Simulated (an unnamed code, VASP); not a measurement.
# Mo2N in two plane-wave programs, part 2 of 2

Wanted: the spread between two codes on one cell, functional and k mesh. The cell is taken from a series of runs on this material, whose earlier steps may have relaxed, scaled, displaced or heated it; both programs get it as it stands.

VASP 6.6.1 and the unnamed code.

So far: Set-up; VASP: zone-centre phonons, PBE.

## Step 3: unnamed code: zone-centre phonons, PBE

Level of this step: the unnamed code beside VASP: Kohn-Sham DFT, plane waves, PBE (unnamed code).

The unnamed code runs on its PAW soft_1 files.

The same cell, functional, mesh and smearing now go to the unnamed code, which takes its cutoff from its data sets.

input.yaml reads:

```yaml
crystal:
  lattice:
    - [2.8851798054, 0.0, 0.0]
    - [-1.4425899027, 2.4258631126, 0.0]
    - [0.0, 0.0, 28.6]
  atoms:
    - { symbol: "N", position: [0.0, 0.0, 0.3496503497] }
    - { symbol: Mo, position: [0.3378973204, 0.6757946407, 0.3966290006] }
    - { symbol: Mo, position: [0.6621026796, 0.3242053593, 0.3026716988] }
  periodic: [true, true, false]
kpoints:
  mp_grid: { grid: [18, 18, 1] }
hamiltonian:
  xc: pbe
  pseudopotentials: { kind: paw, paw: { folder: soft_1 } }
scf:
  occupations: { method: methfessel_paxton, width: 0.2 }
output:
  eigenvalues: true
phonons:
  method: dfpt
```

The run is started by

```console
> dft run input.yaml --threads 4 --pin off --max-ram 16384MiB --backend cpu --events-out ev --progress --plain --runs-dir out
```

Numbers of over 12 decimals in the logs are rounded to 6 here.

Log:

```text
Warning: crystal.symmetry: narrowed to the stabiliser of the run's FFT grids — unitary ops 4 → 2. A phonons.method: dfpt run fills in the rows of the dynamical matrix that it does not solve by its symmetry operations, which is exact only for operations that map its FFT grids onto themselves: filled in by any other, the frequencies could depend on the order in which like atoms are typed, or, by more than the grids' own error, on where the crystal sits among the grids' points. Excluded: 2 operations. The run can therefore solve more perturbations, solve them on more k-points, or both, and cost more. [rest of the remark cut]
Engine: dft, aarch64-unknown-linux-gnu
Pseudopotentials: kind: paw
Pseudopotential: N, paw, valence charge 5, recommended cutoff 420 eV (normal), soft_1/N.paw
Pseudopotential: Mo, paw, valence charge 14, recommended cutoff 420 eV (normal), soft_1/Mo.paw
Functional definition: PBE
  parameter kappa = 0.804
  parameter beta = 0.066725
  exchange = pbe_x(kappa = kappa, mu = beta*pi^2/3)
  correlation = pbe_c(beta = beta)
Crystal: 3 atoms, lattice volume = 200.173 Å³
Basis set: ecut = 420 eV, 3927 PW (Γ), exchange–correlation on 40×40×384 points (8 copies of the dense FFT grid, shifted against one another)
Bands: 21, of which v1, the nominal top of the filled ones, is band 17 counted from 1 (16 counted from 0)
Symmetry: 4 space group operations
k-points: 91 of 324 (irreducible under 2 space group operations, time reversal used)
Non-local potential: N, projectors of the file, l = 0: 2, l = 1: 2, l = 2: 1
Non-local potential: Mo, projectors of the file, l = 0: 3, l = 1: 2, l = 2: 2, l = 3: 1
PAW form: soft (Blöchl's): semilocal exchange-correlation on the pseudo side does not see the compensation charge
PAW one-centre angular grid: N, 110 points (default); XC on 64 Gauss nodes
PAW one-centre angular grid: Mo, 590 points (default); XC on 64 Gauss nodes
Initial density: superposition of atomic densities (neutral atoms: chi_scale 0, normalization atom)
Initial wavefunctions: pseudopotential atomic-orbital guess
Functional: x = pbe(κ = 0.804, μ = 0.219515), c = pbe(β = 0.066725)
SCF iter   1: F=—  HF=-10297.631897 eV  |F-HF|=—  |Δ(HF+E_count)|=         —  Δρ=7.61e-2  dr2=1.60e1  ethr=3.10e-3  ⟨swp⟩=12.3  Hψ=33995  notcnv=0
automatic band count: the SCF goes on with 25 bands, as 21 were too few: they end inside the smearing window of the response
preconditioner: auto → LDOS  [metal: Δε(μ)=0.016 eV  Ē_g=9.814 eV  σ=0.200 eV  W_gap=0.07  n_scr=18 (ndim 8)  ℏωp=10.8 eV  f_vac=0.736  D(μ)=2.05/eV (n_scr^D=12)  β→1.0]
SCF iter   2: F=—  HF=-10295.075595 eV  |F-HF|=—  |Δ(HF+E_count)|=    2.56e0  S|Δr|=    0.00e0  Δρ=5.44e-2  dr2=6.18e0  ethr=3.10e-3  ⟨swp⟩=5.2  Hψ=7997  notcnv=0  defer=169
SCF iter   3: F=—  HF=-10293.905988 eV  |F-HF|=—  |Δ(HF+E_count)|=    1.17e0  S|Δr|=    0.00e0  Δρ=7.51e-3  dr2=1.56e-1  ethr=3.10e-3  ⟨swp⟩=3.9  Hψ=6342  notcnv=0  defer=152
SCF iter   4: F=—  HF=-10293.882739 eV  |F-HF|=—  |Δ(HF+E_count)|=   2.32e-2  S|Δr|=    0.00e0  Δρ=1.76e-3  dr2=5.79e-3  ethr=4.74e-4  ⟨swp⟩=3.7  Hψ=5590  notcnv=0  defer=153
SCF iter   5: F=—  HF=-10293.881192 eV  |F-HF|=—  |Δ(HF+E_count)|=   1.55e-3  S|Δr|=    0.00e0  Δρ=5.70e-4  dr2=6.12e-4  ethr=1.75e-5  ⟨swp⟩=4.2  Hψ=5255  notcnv=0  defer=153
SCF iter   6: F=—  HF=-10293.881257 eV  |F-HF|=—  |Δ(HF+E_count)|=   6.44e-5  S|Δr|=    0.00e0  Δρ=1.71e-4  dr2=8.67e-5  ethr=1.85e-6  ⟨swp⟩=3.7  Hψ=4735  notcnv=0  defer=153
SCF iter   7: F=—  HF=-10293.881273 eV  |F-HF|=—  |Δ(HF+E_count)|=   1.59e-5  S|Δr|=    0.00e0  Δρ=4.72e-5  dr2=9.98e-6  ethr=2.63e-7  ⟨swp⟩=4.0  Hψ=4858  notcnv=0  defer=153
SCF iter   8: F=—  HF=-10293.881275 eV  |F-HF|=—  |Δ(HF+E_count)|=   2.77e-6  S|Δr|=    0.00e0  Δρ=1.32e-5  dr2=6.12e-7  ethr=3.03e-8  ⟨swp⟩=3.2  Hψ=3876  notcnv=0  defer=153
SCF iter   9: F=—  HF=-10293.881429 eV  |F-HF|=—  |Δ(HF+E_count)|=   1.54e-4  S|Δr|=    0.00e0  Δρ=3.05e-6  dr2=2.96e-8  ethr=1.85e-9  ⟨swp⟩=3.6  Hψ=4647  notcnv=0  defer=153
SCF iter  10: F=—  HF=-10293.881429 eV  |F-HF|=—  |Δ(HF+E_count)|=   1.87e-9  S|Δr|=    0.00e0  Δρ=9.95e-7  dr2=3.03e-9  ethr=8.97e-11  ⟨swp⟩=3.9  Hψ=4841  notcnv=0  defer=153
SCF iter  11: F=—  HF=-10293.881429 eV  |F-HF|=—  |Δ(HF+E_count)|=   1.44e-8  S|Δr|=    0.00e0  Δρ=4.53e-7  dr2=2.82e-10  ethr=9.17e-12  ⟨swp⟩=4.0  Hψ=4592  notcnv=0  defer=153
SCF iter  12: F=-10293.881429 eV  HF=-10293.881429 eV  |F-HF|=2.87e-10  |Δ(HF+E_count)|=  8.55e-10  S|Δr|=    0.00e0  Δρ=6.19e-8  dr2=5.09e-12  ethr=1.00e-12  ⟨swp⟩=23.4  Hψ=23770  notcnv=0
SCF 1 converged in 12 iterations: F = -10293.881429 eV  dr2 = 5.09e-12
  greatest PAW one-centre occupation: 0.999 electrons in one spin orbital (limit 2), on the Mo atom at site 2 (counted from 0), in its partial waves of l = 0
DFPT response loops at Γ: preconditioner auto → none (partly filled bands, converged f_vac=0.744); β = 0.50; Broyden in place of MSR1
SCF converged after 12 iterations
Stability not checked: this state was not tested for a lower state beside it, because cold or Methfessel-Paxton smearing, or corrected tetrahedra, fill the levels in a way that the test cannot read (fill_not_monotonic; see scf.lower_state_search)
Free energy (F): -10293.881429 eV
Harris-Foulkes:  -10293.881429 eV  (|F-HF|=2.87e-10)
Internal energy: -10293.880631 eV  (E = F + TS)
E sigma→0 (E₀):  -10293.881229 eV
Entropy (-TS):   -0.000798 eV (-0.266 meV/atom)
Fermi energy:    -4.984429 eV
--- Per-component energies (eV) ---
  E_band       = -927.260154
  E_kinetic    = 970.063700
  E_local      = -81032.568105  (includes V_loc(G=0)·N_el)
  E_nonlocal   = 333.074647
  E_hartree    = 39826.088679
  E_xc         = -408.907423
  E_vxc        = -510.810690  (∫ρ·V_xc dr)
  E_paw        = -6551.570446  (= ΣΔE_a)
  E_vpaw       = -339.197997  (= ΣTr[D̂ρ^β])
  E_aug_tail   = 0.000986  (compensation charges beyond the density's cutoff)
  E_ewald      = 36569.937331
  E_smearing   = -0.000798  (= −TS)
  E_closure    = -0.000000  (closes the sum)
  Σ components = -10293.881429   (vs F -10293.881429, Δ=0.00e0)
--- Band table (eV; the first three rows and the last of 91) ---
  k-point 0: bands = [... 13 lower, -6.5279, -6.0994, -5.9571, -5.8574, -5.1232, -4.7845, -4.4308, -4.3323, ... 4 higher]
  k-point 1: bands = [... 13 lower, -6.4272, -6.2749, -6.0161, -5.9226, -5.2107, -4.9014, -4.3703, -4.2794, ... 4 higher]
  k-point 2: bands = [... 13 lower, -6.7868, -6.2597, -6.1302, -5.8376, -5.1405, -5.0074, -4.4518, -4.0651, ... 4 higher]
  k-point 90: bands = [... 13 lower, -6.8099, -6.5576, -6.1270, -4.8282, -3.8410, -3.3338, -2.7408, -2.0610, ... 4 higher]
  ° read free of the cell's end (the report's vacuum.weakly_bound_levels)
--- Phonons (Γ-DFPT): 9 representative perturbations + reference, on 91 of 324 k-points (Σ response iterations 47) ---
  ASR residual: 4.634e-5 → 0.000e0 eV/Å²; symmetrization residual: 1.458e-5 eV/Å²
  The last average, over the group as it would stand without the narrowing to the FFT grids, took up to 1.894e-6 eV/Å² of the zone centre's force constants
  ASR residual per site (eV/Å²): 2.74e-5 4.54e-5 4.63e-5
  Γ frequencies (cm⁻¹): 0.00 0.00 0.00 113.09 123.54 187.28 189.18 225.77 610.74
  non-analytic LO–TO correction: not included (Born effective charges unavailable; polar crystals: no LO–TO splitting at Γ)
```

Run time: 2.2 min. Hardware: 4 threads of Arm Neoverse V1, shared host; peak memory 1.3 GiB.

## Step 4: Comparison

Known differences besides the potentials themselves: the unnamed code cuts the interaction across the vacuum, VASP repeats the sheet with a dipole correction (LDIPOL); the cutoff is 420 eV in the unnamed code and 600 eV in VASP. Total energies have different zeros and are not compared.

Compared:

```csv
quantity,unnamed code,VASP,difference
frequency 1 of the sorted lists (cm⁻¹),0.0,-582.0,+582.0
```

That frequency is where the two lists differ most. Here are all the zone-centre modes by rising frequency (cm⁻¹; imaginary ones negative). Three are rigid translations and should lie at zero:

```
program                                                        modes
 unnamed     0.0, 0.0, 0.0, 113.1, 123.5, 187.3, 189.2, 225.8, 610.7
   VASP  -582.0, -0.5, 0.0, 113.6, 124.0, 189.7, 191.1, 226.3, 673.2
```

Not compared: the zone-centre modes one by one (VASP has an acoustic mode far from zero). Where the cell holds vacuum, a pressure given here is an average over it and none of the material.

## Step 5: Outcome

```yaml
difference_in_frequency_1_of_the_sorted_lists_zone_centre_phonons_pbe: 582 cm⁻¹
```

What this shows: The difference in frequency 1 of the sorted lists is 582 cm⁻¹ (zone-centre phonons, PBE). What causes the difference of the zone-centre phonons, PBE pair stays open here. How closely two codes agree says nothing of how well the functional describes the real material.

## A fault in the set-up: the dipole correction in a response run

The run discussed here is from an earlier part, so its input isn't shown above.

The input of VASP's phonon run of Mo2N at PBE combines linear response (IBRION = 8) with the dipole correction (LDIPOL). VASP doesn't warn of that, but in this version the combination can spoil the modes that move atoms along the normal. The modes show it: a free slab can be moved in any direction at no cost, so three of them must be zero, yet only two lie within 10 cm⁻¹ of zero.

The rerun leaves the dipole correction out. Changes to INCAR:

```diff
-LDIPOL = .TRUE.
-IDIPOL = 3
-DIPOL = 0.5 0.5 0.35
-LVHAR = .TRUE.
-KPAR = 2
+KPAR = 8
```

KPAR shares the k points among the ranks. The runs of the test:

| run | LDIPOL |
| --- | --- |
| first run | on |
| rerun | off |
| finite displacements | on |

The modes in cm⁻¹, with imaginary ones negative and each column sorted, so that a row need not be the same vibration throughout:

| no. | first run | rerun | finite displacements | unnamed code, unchanged |
| --- | --- | --- | --- | --- |
| 1 | -582.0 | -0.6 | -0.2 | 0.0 |
| 2 | -0.5 | 0.0 | -0.2 | 0.0 |
| 3 | 0.0 | 0.0 | 0.0 | 0.0 |
| 4 | 113.6 | 113.6 | 113.2 | 113.1 |
| 5 | 124.0 | 123.9 | 123.7 | 123.5 |
| 6 | 189.7 | 190.1 | 188.1 | 187.3 |
| 7 | 191.1 | 190.2 | 190.0 | 189.2 |
| 8 | 226.3 | 226.3 | 226.1 | 225.8 |
| 9 | 673.2 | 612.0 | 612.1 | 610.7 |

Finite displacements (IBRION = 6) are an independent check, and do work with the dipole correction. Row by row, the rerun and that check differ by at most 2.1 cm⁻¹. Differences are taken before rounding. The first run was on 2 MPI ranks of Intel Xeon 6975P-C (Granite Rapids), shared host. The new runs used another build of VASP 6.6.1, on 8 MPI ranks of AMD EPYC (Zen 4) in a virtual machine, shared host.

Row by row, the first run and the rerun differ most at no. 1 (-582.0 against -0.6 cm⁻¹) and no. 9 (673.2 against 612.0 cm⁻¹). Row by row, the rerun and the unnamed code differ by at most 2.9 cm⁻¹. The new values replace the first ones. The other numbers above are still those of the first settings.

[Lines on the potential files, build, host, timing and source positions are cut from VASP's logs without a mark.]

[Logs are printed without paths, hosts, clocks, repeated set-up lines and the standing remarks that a program may print on its own settings, such as how far it seeks lower states.]

[Hosts, paths, dates, database ids (printed as entryN), source tags and the programs' standing remarks are cut or masked in the printed files.]

[VASP runs that did not converge can be left out without a line of their own.]
